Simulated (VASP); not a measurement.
Set up this calculation in VASP 6.6.1, as the native input.

| Property | Result |
| --- | --- |
| Task | single point |
| Functional | LDA |
| Potentials or basis | VASP PAW LDA potentials, release 64 (Mg_sv, O) |
| Cutoff | 600 eV |
| k mesh | 9 × 9 × 8 |
| Occupations | gaussian, width 0.05 eV |
| Spin | no spin polarisation |
| Dipole correction | no |
| Further INCAR settings | ALGO = Normal; EDIFF = 1e-06; NBANDS = 15 |

The structure of MgO lies in POSCAR:

```
MgO
1.0
    3.0261615305      0.0000000000      0.0000000000
   -1.5130807653      2.6207327614      0.0000000000
    0.0000000000      0.0000000000      2.6796800000
Mg O
1 1
Direct
    0.0000000000      0.0000000000      0.0000000000
    0.3333333333      0.6666666667      0.5000000000
```

This cell differs from its parent crystal: strain +0.030 along x and y, +0.000 along z.

The input as run:

INCAR

```
SYSTEM = MgO
PREC     = Accurate       ! precision mode
ENCUT    = 600            ! plane-wave cutoff, eV
EDIFF    = 1E-6           ! SCF threshold, eV
ISMEAR   = 0              ! smearing method
SIGMA    = 0.05           ! smearing width, eV
LREAL    = .False.        ! projectors in reciprocal space
LASPH    = .True.         ! aspherical terms in the spheres
NELM     = 120            ! most SCF steps
ALGO     = Normal         ! electronic algorithm
ISIF     = 2              ! what is computed and relaxed
LWAVE    = .False.        ! write WAVECAR
LCHARG   = .True.         ! write CHGCAR
GGA      = CA             ! functional
LELF     = .True.         ! ELF
LVHAR    = .True.       
NBANDS   = 15             ! bands
GGA_COMPAT= .False.
```

KPOINTS

```
regular mesh
0
Gamma
  9 9 8
  0 0 0
```

Potentials or basis: VASP PAW LDA potentials, release 64 (Mg_sv, O).

The run is started by

```console
$ cat potpaw_LDA.64/Mg_sv/POTCAR potpaw_LDA.64/O/POTCAR > POTCAR
$ mpirun -np 1 vasp_std > vasp.out
```

Results of the run:

```
Pressure               : -14.9 GPa
Band gap on the k mesh : 2.37 eV, indirect (least direct gap 2.71 eV)
```

Caveat: the cell differs from its parent crystal (strain +0.030 along x and y, +0.000 along z); the cutoff is under 1.25 times the usual one of these potentials, so pressure, stress and relaxed cells hold a basis-set (Pulay) error.

It took 6.1 s on 1 thread of Intel(R) Xeon(R) 6975P-C (Granite Rapids) (shared host), peak memory 0.14 GiB.

Refining the calculation:

A setting needs another look in the VASP run above. ENCUT = 600 eV leaves little margin over the default cutoff (ENMAX) of the Mg_sv potential. An incomplete basis shows most in the stress, where it acts as a false pressure (Pulay stress), and so also in a relaxed cell. The usual choice for stresses is about 1.3 times the largest ENMAX.

The run was repeated with this line in the INCAR, and nothing else changed:

```
ENCUT = 650
```

|  | first run | second run |
| --- | --- | --- |
| pressure (GPa) | -14.93 | -15.24 |
| gap on the k mesh (eV) | 2.37 | 2.37 |

With the change the pressure falls by 0.31 GPa. As far as this setting goes, the second run's values are the better ones. The other settings and the input cell are as before, and weren't tested.

Both runs used VASP 6.6.1, the later one in a build with local bug fixes that don't change this comparison. The second took 7.8 s on one core of an Intel Xeon 6975P-C, on a shared host.
